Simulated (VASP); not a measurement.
# MgO (vib) (Fm-3m) in VASP: notebook, part 2 of 2

VASP 6.6.1. The steps go on from the part before.

**4. Single point, LDA**

INCAR reads:

```
ALGO = Normal
EDIFF = 1E-6
ENCUT = 600
GGA_COMPAT = False
ISIF = 2
ISMEAR = 0
LASPH = True
LCHARG = False
LREAL = False
LWAVE = False
NBANDS = 15
NELM = 120
PREC = Accurate
SIGMA = 0.02
```

KPOINTS reads:

```
k-points
0
Gamma
  8 8 8
```

POSCAR reads:

```
MgO
1.0
    0.0000000000      2.0803529754      2.0803529754
    2.0803529754      0.0000000000      2.0803529754
    2.0803529754      2.0803529754      0.0000000000
Mg O
1 1
Direct
    0.0000000000      0.0000000000      0.0000000000
    0.5000000000      0.5000000000      0.5000000000
```

Potentials or basis: VASP PAW LDA potentials, release 64 (Mg_sv, O).

The run is started by

```
$ cat potpaw_LDA.64/Mg_sv/POTCAR potpaw_LDA.64/O/POTCAR > POTCAR
$ mpirun -np 1 vasp_std > vasp.out
```

OUTCAR:

```text
EDIFF = 1E-6
   ENCUT = 600
   ISIF = 2
   ISMEAR = 0
   LASPH = True
   LREAL = False
   NELM = 120
   PREC = Accurate

 ion  position               nearest neighbor table
   1  0.000  0.000  0.000-   2 2.08   2 2.08   2 2.08   2 2.08   2 2.08   2 2.08
   2  0.500  0.500  0.500-   1 2.08   1 2.08   1 2.08   1 2.08   1 2.08   1 2.08

  LATTYP: Found a face centered cubic cell.
 ALAT       =     4.1607059508

  Lattice vectors:

 A1 = (   0.0000000000,   2.0803529754,   2.0803529754)
 A2 = (   2.0803529754,   0.0000000000,   2.0803529754)
 A3 = (   2.0803529754,   2.0803529754,   0.0000000000)

Analysis of symmetry for initial positions (statically):
=====================================================================
 Subroutine PRICEL returns:
 Original cell was already a primitive cell.

 Routine SETGRP: Setting up the symmetry group for a
 face centered cubic supercell.

 Subroutine GETGRP returns: Found 48 space group operations
 (whereof 48 operations were pure point group operations)
 out of a pool of 48 trial point group operations.

The static configuration has the point symmetry O_h .

Analysis of symmetry for dynamics (positions and initial velocities):
=====================================================================
 Subroutine PRICEL returns:
 Original cell was already a primitive cell.

 Routine SETGRP: Setting up the symmetry group for a
 face centered cubic supercell.

 Subroutine GETGRP returns: Found 48 space group operations
 (whereof 48 operations were pure point group operations)
 out of a pool of 48 trial point group operations.

The dynamic configuration has the point symmetry O_h .

 Subroutine INISYM returns: Found 48 space group operations
 (whereof 48 operations are pure point group operations),
 and found     1 'primitive' translations

----------------------------------------------------------------------------------------

                                     Primitive cell

  volume of cell :      18.0070

  direct lattice vectors                    reciprocal lattice vectors
     0.000000000  2.080352975  2.080352975    -0.240343829  0.240343829  0.240343829
     2.080352975  0.000000000  2.080352975     0.240343829 -0.240343829  0.240343829
     2.080352975  2.080352975  0.000000000     0.240343829  0.240343829 -0.240343829

  length of vectors
     2.942063392  2.942063392  2.942063392     0.416287723  0.416287723  0.416287723

  position of ions in fractional coordinates (direct lattice)
     0.000000000  0.000000000  0.000000000
     0.500000000  0.500000000  0.500000000

  ion indices of the primitive-cell ions
   primitive index   ion index
                 1           1
                 2           2

----------------------------------------------------------------------------------------

 KPOINTS: k-points

Automatic generation of k-mesh.
 Grid dimensions read from file:
 generate k-points for:    8    8    8

 Generating k-lattice:

  Cartesian coordinates                     Fractional coordinates (reciprocal lattice)
    -0.030042979  0.030042979  0.030042979     0.125000000  0.000000000  0.000000000
     0.030042979 -0.030042979  0.030042979     0.000000000  0.125000000  0.000000000
     0.030042979  0.030042979 -0.030042979     0.000000000  0.000000000  0.125000000

  Length of vectors
     0.052035965  0.052035965  0.052035965

  Shift w.r.t. Gamma in fractional coordinates (k-lattice)
     0.000000000  0.000000000  0.000000000

 Subroutine IBZKPT returns following result:
 ===========================================

 Found     29 irreducible k-points:

 Following reciprocal coordinates:
            Coordinates               Weight
  0.000000  0.000000  0.000000      1.000000
  0.125000  0.000000  0.000000      8.000000
  0.250000  0.000000  0.000000      8.000000
  0.375000  0.000000  0.000000      8.000000
  0.500000  0.000000  0.000000      4.000000
  0.125000  0.125000  0.000000      6.000000
[... 16 lines left out ...]
  0.500000  0.250000  0.125000     48.000000
 -0.375000  0.250000  0.125000     24.000000
 [... further k-points ...]
   k-points           NKPTS =     29   k-points in BZ     NKDIM =     29   number of bands    NBANDS=     15
   number of dos      NEDOS =    301   number of ions     NIONS =      2
   total plane-waves  NPLWV =  13824
   dimension x,y,z NGX =    24 NGY =   24 NGZ =   24
   dimension x,y,z NGXF=    48 NGYF=   48 NGZF=   48
   ions per type =               1   1
   NGX,Y,Z   is equivalent  to a cutoff of  13.56, 13.56, 13.56 a.u.
   NGXF,Y,Z  is equivalent  to a cutoff of  27.12, 27.12, 27.12 a.u.
 SYSTEM =  unknown system
   PREC   = accura    normal or accurate (medium, high low for compatibility)
   ISTART =      0    job   : 0-new  1-cont  2-samecut
   ICHARG =      2    charge: 1-file 2-atom 10-const
   ISPIN  =      1    spin polarized calculation?
   LNONCOLLINEAR =      F non collinear calculations
   LSORBIT =      F    spin-orbit coupling
   LASPH  =      T    aspherical Exc in radial PAW
   ENCUT  =  600.0 eV  44.10 Ry    6.64 a.u.   5.88  5.88  5.88*2*pi/ulx,y,z
   NELM   =    120;   NELMIN=  2; NELMDL= -5     # of ELM steps
   EDIFF  = 0.1E-05   stopping-criterion for ELM
   LREAL  =      F    real-space projection
   EDIFFG = 0.1E-04   stopping-criterion for IOM
   NSW    =      0    number of steps for IOM
   IBRION =     -1    ionic relax: 0-MD 1-quasi-New 2-CG
   NFREE  =      0    steps in history (QN), initial steepest desc. (CG)
   ISIF   =      2    stress and relaxation
   ISYM   =      2    0-nonsym 1-usesym 2-fastsym
   POTIM  = 0.5000    time-step for ionic-motion
   TEBEG  =    0.0;   TEEND  =   0.0 temperature during run
   PSTRESS=    0.0 pullay stress
   NELECT =      16.0000    total number of electrons
   NUPDOWN=      -1.0000    fix difference up-down
   EMIN   =  10.00;   EMAX   =-10.00  energy-range for DOS
   EFERMI =   0.00;   METHOD = LEGACY
   ISMEAR =     0;   SIGMA  =   0.02  broadening in eV -4-tet -1-fermi 0-gaus
   EFERMI_NEDOS =   21; number of points for ismear=-14 and -15
   IALGO  =     38    algorithm
   IMIX   =      4    mixing-type and parameters
     AMIX     =   0.40;   BMIX     =  1.00
     AMIX_MAG =   1.60;   BMIX_MAG =  1.00
  volume/ion in A,a.u.               =       9.00        60.76
  Fermi-wavevector in a.u.,A,eV,Ry     =   1.573866  2.974176 33.702375  2.477055
  Thomas-Fermi vector in A             =   2.675086
   LORBIT       =      0    0 simple, 1 ext, 2 COOP (PROOUT), +10 PAW based schemes
   GGA     = CA    functional components
   LHFCALC =     F    Hartree Fock is set to
   AEXX    =    0.0000 exact exchange contribution
   IVDW    =     0    specifies the selected vdW correction
   LEPSILON=     F    determine dielectric tensor
   LRPA    =     F    only Hartree local field effects (RPA)
 non-spin polarized calculation
 Gauss-broadening in eV      SIGMA  =   0.02
  energy-cutoff  :      600.00
  volume of cell :       18.01
 maximum number of plane-waves:       620
   NGX = 11   NGY = 11   NGZ = 11

 number of electron      15.9999983 magnetization

 Free energy of the ion-electron system (eV)
  ---------------------------------------------------
  ext. energy  EPLUGINS =         0.00000000
  ---------------------------------------------------
  free energy    TOTEN  =       -13.24584376 eV

  energy without entropy =      -13.24584376  energy(sigma->0) =      -13.24584376

 E-fermi :   3.0029     XC(G=0): -12.1254

 val. band max:        2.8592695966   @ k =   0.0000   0.0000   0.0000
 cond. band min:       7.9055709057   @ k =   0.0000   0.0000   0.0000
 fundamental gap:      5.0463013091
 Fermi energy:         3.0029140765

 k-point     1 :       0.0000    0.0000    0.0000
  band No.  band energies     occupation
      1     -68.3590      2.00000
      2     -35.8211      2.00000
      3     -35.8211      2.00000
      4     -35.8211      2.00000
      5     -14.3225      2.00000
      6       2.8593      2.00000
      7       2.8593      2.00000
      8       2.8593      2.00000
      9       7.9056      0.00000
     10      18.5822      0.00000
     11      18.5822      0.00000
     12      18.5822      0.00000
     13      22.7082      0.00000
     14      24.3860      0.00000
     15      24.3860      0.00000
[... 397 lines left out ...]
 k-point    24 :      -0.3750    0.2500    0.1250
  band No.  band energies     occupation
      1     -68.3452      2.00000
      2     -35.9101      2.00000
      3     -35.8576      2.00000
      4     -35.8404      2.00000
      5     -12.6904      2.00000
      6      -1.3468      2.00000
      7       0.8112      2.00000
      8       1.8023      2.00000
      9      12.6184      0.00000
     10      15.2117      0.00000
     11      16.4968      0.00000
     12      19.8998      0.00000
     13      23.5405      0.00000
     14      25.0900      0.00000
     15      29.2573      0.00000

 [... further k-points ...]
[... 5 lines left out ...]
  --------------------------------------------------------------------------------------
  -------------------------------------------------------------------------------------
  Total        0.0221639      0.0221639      0.0221639      0.0000000      0.0000000     -0.0000000
  in kB        1.9720434      1.9720434      1.9720434      0.0000000      0.0000000     -0.0000000
  external PRESSURE =       1.9720434 kB  Pullay stress =       0.0000000 kB

 VOLUME and BASIS-vectors are now :
 -----------------------------------------------------------------------------
  energy-cutoff  :      600.00
  volume of cell :       18.01
      direct lattice vectors                 reciprocal lattice vectors
     0.000000000  2.080352975  2.080352975    -0.240343829  0.240343829  0.240343829
     2.080352975  0.000000000  2.080352975     0.240343829 -0.240343829  0.240343829
     2.080352975  2.080352975  0.000000000     0.240343829  0.240343829 -0.240343829

 POSITION                                       TOTAL-FORCE (eV/Angst)
 -----------------------------------------------------------------------------------
      0.00000      0.00000      0.00000         0.000000      0.000000      0.000000
      2.08035      2.08035      2.08035        -0.000000     -0.000000     -0.000000
 -----------------------------------------------------------------------------------
    total drift:                                0.000000     -0.000000     -0.000000

  FREE ENERGIE OF THE ION-ELECTRON SYSTEM (eV)
  ---------------------------------------------------
  free  energy   TOTEN  =       -13.2458437601 eV

  energy  without entropy=      -13.2458437601  energy(sigma->0) =      -13.24584376
```

OSZICAR:

```text
N       E                     dE             d eps       ncg     rms          rms(c)
DAV:   1     0.130026441771E+03    0.13003E+03   -0.11384E+04   878   0.142E+03
DAV:   2    -0.106585872590E+02   -0.14069E+03   -0.13422E+03  1066   0.379E+02
DAV:   3    -0.148234652259E+02   -0.41649E+01   -0.41537E+01  1125   0.662E+01
DAV:   4    -0.148687053084E+02   -0.45240E-01   -0.45238E-01   982   0.678E+00
DAV:   5    -0.148693095304E+02   -0.60422E-03   -0.60422E-03  1129   0.661E-01    0.843E+00
DAV:   6    -0.133056491033E+02    0.15637E+01   -0.24270E+00   940   0.149E+01    0.270E+00
DAV:   7    -0.132728026846E+02    0.32846E-01   -0.13078E-01  1017   0.299E+00    0.163E+00
DAV:   8    -0.132469413969E+02    0.25861E-01   -0.41599E-02  1101   0.194E+00    0.335E-01
DAV:   9    -0.132458063390E+02    0.11351E-02   -0.32223E-03   968   0.498E-01    0.741E-02
DAV:  10    -0.132458515900E+02   -0.45251E-04   -0.13502E-04  1115   0.132E-01    0.392E-02
DAV:  11    -0.132458438134E+02    0.77766E-05   -0.14292E-05  1010   0.386E-02    0.467E-03
DAV:  12    -0.132458437601E+02    0.53369E-07   -0.12136E-07   540   0.502E-03
   1 F= -.13245844E+02 E0= -.13245844E+02  d E =-.261508E-26
```

It took 6.4 s on 1 thread of Intel Xeon Platinum 8375C at 2.90GHz (Ice Lake), shared host; peak memory 0.12 GiB.

What came out:

| Property | Result |
| --- | --- |
| Free energy | -13.2458 eV |
| Pressure | 0.2 GPa |
| Band gap on the k mesh | 5.05 eV, direct |

Caveat: the cutoff is under 1.25 times the usual one of these potentials, so pressure, stress and relaxed cells hold a basis-set (Pulay) error.

**5. Relaxation of cell and atoms, LDA**

This run uses another cell than the first one, of 9.59 Å³/atom, 1.063 times its volume.

INCAR reads:

```
  PREC = Accurate
  ENCUT = 600
  EDIFF = 1E-7
  ISMEAR = 0
  SIGMA = 0.1
  LREAL = F
  LASPH = T
  NELM = 120
  ALGO = Normal
  ISIF = 3
  LWAVE = F
  LCHARG = F
  IBRION = 2
  NSW = 100
  EDIFFG = -0.05
  GGA_COMPAT = F
  NELMIN = 4
```

KPOINTS reads:

```
regular mesh
0
Gamma
  8 8 8
```

POSCAR reads:

```
MgO
1.0
    0.0000000000      2.1245000000      2.1245000000
    2.1245000000      0.0000000000      2.1245000000
    2.1245000000      2.1245000000      0.0000000000
Mg O
1 1
Direct
    0.0000000000      0.0000000000      0.0000000000
    0.5000000000      0.5000000000      0.5000000000
```

Potentials or basis: VASP PAW LDA potentials, release 64 (Mg_sv, O).

The run is started by

```
$ cat potpaw_LDA.64/Mg_sv/POTCAR potpaw_LDA.64/O/POTCAR > POTCAR
$ mpirun -np 1 vasp_std > vasp.out
```

OUTCAR:

```text
PREC = Accurate
   ENCUT = 600
   EDIFF = 1E-7
   ISMEAR = 0
   LREAL = F
   LASPH = T
   NELM = 120
   ISIF = 3
   IBRION = 2
   NSW = 100
   EDIFFG = -0.05
   NELMIN = 4

 ion  position               nearest neighbor table
   1  0.000  0.000  0.000-   2 2.12   2 2.12   2 2.12   2 2.12   2 2.12   2 2.12
   2  0.500  0.500  0.500-   1 2.12   1 2.12   1 2.12   1 2.12   1 2.12   1 2.12

  LATTYP: Found a face centered cubic cell.
 ALAT       =     4.2490000000

  Lattice vectors:

 A1 = (   0.0000000000,   2.1245000000,   2.1245000000)
 A2 = (   2.1245000000,   0.0000000000,   2.1245000000)
 A3 = (   2.1245000000,   2.1245000000,   0.0000000000)

Analysis of symmetry for initial positions (statically):
=====================================================================
 Subroutine PRICEL returns:
 Original cell was already a primitive cell.

 Routine SETGRP: Setting up the symmetry group for a
 face centered cubic supercell.

 Subroutine GETGRP returns: Found 48 space group operations
 (whereof 48 operations were pure point group operations)
 out of a pool of 48 trial point group operations.

The static configuration has the point symmetry O_h .

Analysis of symmetry for dynamics (positions and initial velocities):
=====================================================================
 Subroutine PRICEL returns:
 Original cell was already a primitive cell.

[... 226 lines left out ...]
--------------------------------------- Ionic step        3  -------------------------------------------

 number of electron      15.9999983 magnetization

 Free energy of the ion-electron system (eV)
  ---------------------------------------------------
  ext. energy  EPLUGINS =         0.00000000
  ---------------------------------------------------
  free energy    TOTEN  =       -13.25278817 eV

  energy without entropy =      -13.25278817  energy(sigma->0) =      -13.25278817

 E-fermi :   3.4089     XC(G=0): -12.1240

 val. band max:        2.8558170394   @ k =   0.0000   0.0000   0.0000
 cond. band min:       7.8997135573   @ k =   0.0000   0.0000   0.0000
 fundamental gap:      5.0438965179
 Fermi energy:         3.4088881843

 k-point     1 :       0.0000    0.0000    0.0000
  band No.  band energies     occupation
      1     -68.3626      2.00000
      2     -35.8250      2.00000
      3     -35.8250      2.00000
      4     -35.8250      2.00000
      5     -14.3240      2.00000
      6       2.8558      2.00000
      7       2.8558      2.00000
      8       2.8558      2.00000
      9       7.8997      0.00000
     10      18.5795      0.00000
     11      18.5795      0.00000
     12      18.5795      0.00000
[... 331 lines left out ...]
 k-point    24 :      -0.3750    0.2500    0.1250
  band No.  band energies     occupation
      1     -68.3490      2.00000
      2     -35.9140      2.00000
      3     -35.8615      2.00000
      4     -35.8442      2.00000
      5     -12.6924      2.00000
      6      -1.3493      2.00000
      7       0.8086      2.00000
      8       1.7993      2.00000
      9      12.6146      0.00000
     10      15.2065      0.00000
     11      16.4891      0.00000
     12      19.8949      0.00000

 [... further k-points ...]
[... 5 lines left out ...]
  --------------------------------------------------------------------------------------
  -------------------------------------------------------------------------------------
  Total        0.0033839      0.0033839      0.0033839      0.0000000     -0.0000000     -0.0000000
  in kB        0.3010154      0.3010154      0.3010154      0.0000000     -0.0000000     -0.0000000
  external PRESSURE =       0.3010154 kB  Pullay stress =       0.0000000 kB
[... 17 lines left out ...]
  FREE ENERGIE OF THE ION-ELECTRON SYSTEM (eV)
  ---------------------------------------------------
  free  energy   TOTEN  =       -13.2527881680 eV

  energy  without entropy=      -13.2527881680  energy(sigma->0) =      -13.25278817

 reached required accuracy - stopping structural energy minimisation
```

OSZICAR:

```text
N       E                     dE             d eps       ncg     rms          rms(c)
DAV:   1     0.130900829323E+03    0.13090E+03   -0.11583E+04   696   0.175E+03
DAV:   2    -0.950255355989E+01   -0.14040E+03   -0.13531E+03   796   0.430E+02
DAV:   3    -0.147209842989E+02   -0.52184E+01   -0.51893E+01   888   0.860E+01
[... 27 lines left out ...]
DAV:   4    -0.132525981434E+02    0.16029E-03   -0.17387E-03   960   0.358E-01    0.423E-02
DAV:   5    -0.132527712455E+02   -0.17310E-03   -0.49661E-04   944   0.299E-01    0.250E-02
DAV:   6    -0.132527910299E+02   -0.19784E-04   -0.28754E-05   988   0.607E-02    0.324E-03
DAV:   7    -0.132527882089E+02    0.28210E-05   -0.51620E-06   820   0.439E-02    0.776E-04
DAV:   8    -0.132527881680E+02    0.40981E-07   -0.12835E-07   656   0.546E-03
   3 F= -.13252788E+02 E0= -.13252788E+02  d E =-.361576E-01
```

CONTCAR:

```text
MgO
   1.00000000000000
    -0.0000000000000000    2.0805085014841120    2.0805085014841120
     2.0805085014841120   -0.0000000000000000    2.0805085014841120
     2.0805085014841120    2.0805085014841120   -0.0000000000000000
  Mg              O
     1     1
Direct
     0.0000000000000000    0.0000000000000000    0.0000000000000000
     0.5000000000000000    0.5000000000000000    0.5000000000000000

  0.00000000E+00  0.00000000E+00  0.00000000E+00
  0.00000000E+00  0.00000000E+00  0.00000000E+00
```

Run time: 23 s. Hardware: 1 thread of AMD EPYC 7R43 (Zen 3), shared host; peak memory 0.09 GiB.

Results:

| Quantity | Value |
| --- | --- |
| Free energy | -13.2528 eV |
| Relaxed volume | 9.01 Å³/atom |
| Relaxed cell | a = 2.942 Å, b = 2.942 Å, c = 2.942 Å, α = 60.00°, β = 60.00°, γ = 60.00° |
| Space group after relaxing (to 0.05 Å) | Fm-3m (No. 225) |
| Energy gained by relaxing | 18.1 meV/atom |
| Ionic steps | 3 |
| Pressure after relaxing | 0.0 GPa |
| Band gap on the k mesh | 5.04 eV, direct |

Step by step:
```tsv
step	energy change (eV)	largest force (eV/Å)	pressure (GPa)	volume (Å³)
1	0.0000	0.0000	-9.44	19.18
2	-0.0322	0.0000	3.59	17.65
3	-0.0362	0.0000	0.03	18.01
```

Final structure:
```cif
data_structure
_symmetry_space_group_name_H-M 'P 1'
_symmetry_Int_Tables_number 1
_cell_length_a 2.9423
_cell_length_b 2.9423
_cell_length_c 2.9423
_cell_angle_alpha 60.000
_cell_angle_beta 60.000
_cell_angle_gamma 60.000
_cell_volume 18.01
loop_
_atom_site_label
_atom_site_type_symbol
_atom_site_fract_x
_atom_site_fract_y
_atom_site_fract_z
_atom_site_occupancy
Mg1 Mg 0.00000 0.00000 0.00000 1
O1 O 0.50000 0.50000 0.50000 1
```

Caveat: the cutoff is under 1.25 times the usual one of these potentials, so pressure, stress and relaxed cells hold a basis-set (Pulay) error.

**6. Overview**

| task | cell | smearing | gap on the mesh (eV) | pressure (GPa) | relaxed volume (Å³/atom) |
| --- | --- | --- | --- | --- | --- |
| relaxation of cell and atoms | relaxed from a = 2.944 Å, angles 60.0°, 2 atoms | gaussian 0.02 eV | 5.03 | 0.0 | 9.02 |
| single point | a = 3.004 Å, angles 60.0°, 2 atoms | gaussian 0.1 eV | 4.43 | -9.5 | - |
| single point | a = 2.942 Å, angles 60.0°, 2 atoms | gaussian 0.02 eV | 5.05 | 0.2 | - |
| relaxation of cell and atoms | relaxed from a = 3.004 Å, angles 60.0°, 2 atoms | gaussian 0.1 eV | 5.04 | 0.0 | 9.01 |

Alike in all rows: level LDA; potentials or basis VASP PAW LDA potentials, release 64 (Mg_sv, O); no spin polarisation; k mesh 8 × 8 × 8; cutoff (eV) 600.

Caveats: the cutoff is under 1.25 times the usual one of these potentials, so pressure, stress and relaxed cells hold a basis-set (Pulay) error.

Total energies depend on the potentials used, so only differences within one code and one set of settings carry meaning.

**7. Comparison with measurements**

Step 4. Against the measured gap of MgO, 7.83 eV (quoted in “Electronic structure of alkaline earth and post-transition metal oxides”, 2009, arxiv:0908.1581), the calculated 5.05 eV is off by -2.78 eV. The value is that of LDA, without temperature or zero-point motion. Semilocal functionals fall short of measured gaps as a rule.

A closer look at the VASP input:

A setting needs another look in the VASP runs behind these results. With these potentials the plane-wave cutoff is too low for an accurate stress. An incomplete basis shows most in the stress, where it acts as a false pressure (Pulay stress), and so also in a relaxed cell. The usual choice for stresses is about 1.3 times the largest ENMAX.

The runs in the next table were repeated with the change shown and all else as before.

| run | change | quantity | first run | second run |
| --- | --- | --- | --- | --- |
| step 4: MgO, LDA, 8×8×8 mesh, Mg_sv, fixed geometry, input cell of 9.00 Å³ per atom | ENCUT 600 → 650 | pressure (GPa) | 0.20 | -0.19 |
| MgO, LDA, 8×8×8 mesh, Mg_sv, fixed geometry, input cell of 9.59 Å³ per atom; its input isn't in this part, but step 6 uses its results | ENCUT 600 → 650 | pressure (GPa) | -9.49 | -9.85 |
| MgO, LDA, 8×8×8 mesh, Mg_sv, relaxed cell, input cell of 9.02 Å³ per atom; its input isn't in this part, but step 6 uses its results | ENCUT 600 → 650 | relaxed volume per atom (Å³) | 9.02 | 9.00 |
| step 5: MgO, LDA, 8×8×8 mesh, Mg_sv, relaxed cell, input cell of 9.59 Å³ per atom | ENCUT 600 → 650 | relaxed volume per atom (Å³) | 9.01 | 8.99 |

As far as this setting goes, the second runs' values are the better ones. The other settings and the input cells are as before, and weren't tested. What the text above works out from the first values needs another look.

All runs used VASP 6.6.1, the later ones in a build with local bug fixes that don't change this comparison. The second runs took 4.7 s to 9.6 s each on one core of an Intel Xeon, on a shared host.
